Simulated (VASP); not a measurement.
# AgCl (Fm-3m) in VASP: dielectric tensor with r2SCAN

Aim: the dielectric tensor of AgCl with r2SCAN.

Program: VASP 6.6.1. These are calculated values, not measurements. Logs are shortened: lines on timing, memory, paths and dates and some standing lists are left out, and cuts for length are marked.

## (1) The cell of the first run

Symmetry: Fm-3m, No. 225, cubic system. The conventional cell has a = 5.546 Å, b = 5.546 Å, c = 5.546 Å, α = 90.00°, β = 90.00°, γ = 90.00°. Ag (site symmetry m-3m) has 6 Cl at 2.77 Å within 3.7 Å. Within 3.7 Å of Cl (site symmetry m-3m) lie 6 Ag at 2.77 Å.

## (2) Dielectric tensor, r2SCAN

INCAR reads:

```
  PREC = Accurate
  ENCUT = 520
  EDIFF = 1E-8
  ISMEAR = 0
  SIGMA = 0.01
  LREAL = F
  LASPH = T
  NELM = 60
  ALGO = Normal
  ISIF = 2
  LWAVE = F
  LCHARG = F
  METAGGA = R2SCAN
  LMIXTAU = T
  LCALCEPS = T
```

KPOINTS reads:

```
Automatic mesh
0
Gamma
  6 6 6
```

POSCAR reads:

```
AgCl
1.0
    0.0000000000      2.7731838115      2.7731838115
    2.7731838115      0.0000000000      2.7731838115
    2.7731838115      2.7731838115      0.0000000000
Ag Cl
1 1
Direct
    0.0000000000      0.0000000000      0.0000000000
    0.5000000000      0.5000000000      0.5000000000
```

Potentials or basis: VASP PAW PBE potentials, release 64 (Ag, Cl).

Command:

```console
cat potpaw_PBE.64/Ag/POTCAR potpaw_PBE.64/Cl/POTCAR > POTCAR
mpirun -np 1 vasp_std > vasp.out
```

OUTCAR:

```text
PREC = Accurate
   ENCUT = 520
   EDIFF = 1E-8
   ISMEAR = 0
   LREAL = F
   LASPH = T
   NELM = 60
   ISIF = 2
   METAGGA = R2SCAN

 ion  position               nearest neighbor table
   1  0.000  0.000  0.000-   2 2.77   2 2.77   2 2.77   2 2.77   2 2.77   2 2.77
   2  0.500  0.500  0.500-   1 2.77   1 2.77   1 2.77   1 2.77   1 2.77   1 2.77

  LATTYP: Found a face centered cubic cell.
 ALAT       =     5.5463676230

  Lattice vectors:

 A1 = (   0.0000000000,   2.7731838115,   2.7731838115)
 A2 = (   2.7731838115,   0.0000000000,   2.7731838115)
 A3 = (   2.7731838115,   2.7731838115,   0.0000000000)

Analysis of symmetry for initial positions (statically):
=====================================================================
 Subroutine PRICEL returns:
 Original cell was already a primitive cell.

 Routine SETGRP: Setting up the symmetry group for a
 face centered cubic supercell.

 Subroutine GETGRP returns: Found 48 space group operations
 (whereof 48 operations were pure point group operations)
 out of a pool of 48 trial point group operations.

The static configuration has the point symmetry O_h .

Analysis of symmetry for dynamics (positions and initial velocities):
=====================================================================
 Subroutine PRICEL returns:
 Original cell was already a primitive cell.

 Routine SETGRP: Setting up the symmetry group for a
 face centered cubic supercell.

 Subroutine GETGRP returns: Found 48 space group operations
 (whereof 48 operations were pure point group operations)
 out of a pool of 48 trial point group operations.

The dynamic configuration has the point symmetry O_h .

 Subroutine INISYM returns: Found 48 space group operations
 (whereof 48 operations are pure point group operations),
 and found     1 'primitive' translations

----------------------------------------------------------------------------------------

                                     Primitive cell

  volume of cell :      42.6546

  direct lattice vectors                    reciprocal lattice vectors
     0.000000000  2.773183812  2.773183812    -0.180298182  0.180298182  0.180298182
     2.773183812  0.000000000  2.773183812     0.180298182 -0.180298182  0.180298182
[... 134 lines left out ...]
 fundamental gap:   9996.4634171196
 Fermi energy:         3.5879747588

 k-point     1 :       0.0000    0.0000    0.0000
  band No.  band energies     occupation
      1     -12.2763      2.00000
      2       1.0920      2.00000
      3       1.0920      2.00000
      4       1.0921      2.00000
      5       1.1045      2.00000
      6       1.1045      2.00000
      7       1.1045      2.00000
      8       1.1554      2.00000
      9       1.1554      2.00000
     10   10000.0000      0.00000
     11   10000.0000      0.00000
     12   10000.0000      0.00000
     13   10000.0000      0.00000
[... 354 lines left out ...]
  band No.  band energies     occupation
      1     -11.9813      2.00000
      2      -1.1205      2.00000
      3      -0.1959      2.00000
      4      -0.0654      2.00000
      5       1.1445      2.00000
      6       1.4038      2.00000
      7       1.6752      2.00000
      8       2.2428      2.00000
      9       2.7927      2.00000
     10   10000.0000      0.00000
     11   10000.0000      0.00000
     12   10000.0000      0.00000
     13   10000.0000      0.00000

 [... further k-points ...]

------------------------ aborting loop because EDIFF is reached ----------------------------------------

            Ionic dipole moment: p[ion]=(   -19.41229   -19.41229   -19.41229 ) |e| Angst

 Total electronic dipole moment: p[elc]=(     0.00000     0.00000     0.00821 ) |e| Angst

 MACROSCOPIC STATIC DIELECTRIC TENSOR (including local field effects)
 ------------------------------------------------------
           4.483452    -0.000000     0.000000
          -0.000000     4.483452    -0.000000
          -0.000000    -0.000000     4.483452
 ------------------------------------------------------

 PIEZOELECTRIC TENSOR (including local field effects) (e Angst)
          XX          YY          ZZ          XY          YZ          ZX
  --------------------------------------------------------------------------------
  x     0.00000     0.00000     0.00000     0.00000     0.00000     0.00000
  y     0.00000     0.00000     0.00000     0.00000     0.00000     0.00000
  z     0.00000     0.00000     0.00000     0.00000     0.00000     0.00000

 PIEZOELECTRIC TENSOR (including local field effects) (C/m^2)
          XX          YY          ZZ          XY          YZ          ZX
  --------------------------------------------------------------------------------
  x     0.00000     0.00000     0.00000     0.00000     0.00000     0.00000
  y     0.00000     0.00000     0.00000     0.00000     0.00000     0.00000
  z     0.00000     0.00000     0.00000     0.00000     0.00000     0.00000

 BORN EFFECTIVE CHARGES (including local field effects) (in |e|, cummulative output)
 ---------------------------------------------------------------------------------
 ion    1
    1     1.39178     0.00000    -0.00000
    2    -0.00000     1.39178     0.00000
    3     0.00000    -0.00000     1.39178
 ion    2
    1    -1.39178    -0.00000     0.00000
    2     0.00000    -1.39178    -0.00000
    3    -0.00000     0.00000    -1.39178

  FORCE on cell =-STRESS in cart. coord.  units (eV):
  Direction    XX          YY          ZZ          XY          YZ          ZX
  --------------------------------------------------------------------------------------
  -------------------------------------------------------------------------------------
  Total       -0.0288613     -0.0288613     -0.0288613     -0.0000000      0.0000000     -0.0000000
  in kB       -1.0840781     -1.0840781     -1.0840781     -0.0000000      0.0000000     -0.0000000
  external PRESSURE =      -1.0840781 kB  Pullay stress =       0.0000000 kB

 VOLUME and BASIS-vectors are now :
 -----------------------------------------------------------------------------
  energy-cutoff  :      520.00
  volume of cell :       42.65
      direct lattice vectors                 reciprocal lattice vectors
     0.000000000  2.773183812  2.773183812    -0.180298182  0.180298182  0.180298182
     2.773183812  0.000000000  2.773183812     0.180298182 -0.180298182  0.180298182
     2.773183812  2.773183812  0.000000000     0.180298182  0.180298182 -0.180298182

 POSITION                                       TOTAL-FORCE (eV/Angst)
 -----------------------------------------------------------------------------------
      0.00000      0.00000      0.00000         0.000000      0.000000     -0.000000
      2.77318      2.77318      2.77318         0.000000      0.000000      0.000000
 -----------------------------------------------------------------------------------
    total drift:                               -0.000000      0.000000      0.000000

  FREE ENERGIE OF THE ION-ELECTRON SYSTEM (eV)
  ---------------------------------------------------
  free  energy   TOTEN  =       -28.6429478707 eV

  energy  without entropy=      -28.6429478707  energy(sigma->0) =      -28.64294787
```

OSZICAR:

```text
N       E                     dE             d eps       ncg     rms          rms(c)
DAV:   1     0.736610349822E+02    0.73661E+02   -0.89465E+03   432   0.128E+03
DAV:   2    -0.292693708702E+02   -0.10293E+03   -0.95052E+02   491   0.256E+02
[... 13 lines left out ...]
DMP:   9    -0.286429477515E+02   -0.94122E-07   -0.96922E-07   884   0.218E-06   0.466E-07
DMP:  10    -0.286429478046E+02   -0.53167E-07   -0.51680E-07   884   0.116E-06   0.245E-07
DMP:  11    -0.286429478353E+02   -0.30665E-07   -0.32011E-07   884   0.675E-07   0.241E-07
DMP:  12    -0.286429478555E+02   -0.20157E-07   -0.17445E-07   884   0.329E-07   0.206E-07
DMP:  13    -0.286429478660E+02   -0.10557E-07   -0.81562E-08   884   0.156E-07   0.917E-08
DMP:  14    -0.286429478707E+02   -0.46864E-08   -0.39398E-08   884   0.818E-08   0.321E-08
   1 F= -.28642948E+02 E0= -.28642948E+02  d E =-.699596E-15
```

stdout:

```text
POSCAR found type information on POSCAR AgCl
 POSCAR found :  2 types and       2 ions
 scaLAPACK will be used
 -----------------------------------------------------------------------------
[... 111 lines left out ...]
 p_tot=( -0.194E+02 -0.194E+02 -0.194E+02 )
dp_tot=(  0.216E-05  0.825E-02  0.221E-05 )  diag[e(oo)]=(    ---    4.49960    ---   )
 p_tot=( -0.194E+02 -0.194E+02 -0.194E+02 )
dp_tot=(  0.215E-05  0.822E-02  0.219E-05 )  diag[e(oo)]=(    ---    4.48884    ---   )
 final diagonalization full
 p_tot=( -0.194E+02 -0.194E+02 -0.194E+02 )
dp_tot=(  0.214E-05  0.821E-02  0.219E-05 )  diag[e(oo)]=(    ---    4.48346    ---   )
 ----------------------------------------------------------------
```

Wall time 55 min (1 thread of Intel Xeon 8259CL, shared host); peak memory 0.32 GiB.

What came out:

```yaml
Band_gap_on_the_k_mesh: 1.42 eV (least direct gap 3.80 eV)
Electronic_dielectric_tensor_diagonal: 4.48
Born_charges_mean_of_the_diagonal: Ag +1.39; Cl -1.39 e
```

Electronic dielectric tensor:
```
4.48 0.00 0.00
0.00 4.48 0.00
0.00 0.00 4.48
```

Born effective charge tensors (e):
atom 1, Ag
```
1.39 0.00 0.00
0.00 1.39 0.00
0.00 0.00 1.39
```
atom 2, Cl
```
-1.39  0.00  0.00
 0.00 -1.39  0.00
 0.00  0.00 -1.39
```

Dipole moments of the cell (e·Å, modulo the quantum; the electronic one includes what the last applied field induces): ionic -19.412, -19.412, -19.412; electronic 0.000, 0.000, 0.008

Caveat: the PAW data sets were made with another functional, which shifts forces and pressure a little. A k mesh can miss the band edges.

Where the log of VASP gives a gap of about 10000 eV, its empty bands hold a placeholder energy. The results here don't use that gap.

Refining the calculation:

The output of the VASP run above holds a warning:

```
One or more components of EFIELD_PEAD are too large for comfort. In
all probability, you are too near to the onset of Zener tunneling.
Possible SOLUTIONS:
) Choose a smaller electric field.
) Use a less dense grid of k-points.
```

The finite field is too strong for this gap and k mesh. Near the onset of Zener tunnelling the polarised state is no longer stable, and the response needn't be linear. A weaker field also needs a tight EDIFF, as the signal shrinks with it.

So the calculation was run again with this line in the INCAR, and nothing else changed:

```
EFIELD_PEAD = 0.002 0.002 0.002
```

The warning no longer appears.

|  | first run | second run |
| --- | --- | --- |
| electronic dielectric constant, mean of the diagonal | 4.48 | 4.49 |
| largest Born charge in size, mean of the diagonal (e) | 1.39 | 1.52 |

With the change the largest Born charge rises by 0.13 e. The weaker field's signal is nearer the noise of the electronic convergence, so the difference is a guide to the uncertainty rather than a correction.

Both runs used VASP 6.6.1, the later one in a build with local bug fixes that don't change this comparison. The second took 19 min on one core of an Intel Xeon Platinum 8375C, on a shared host.
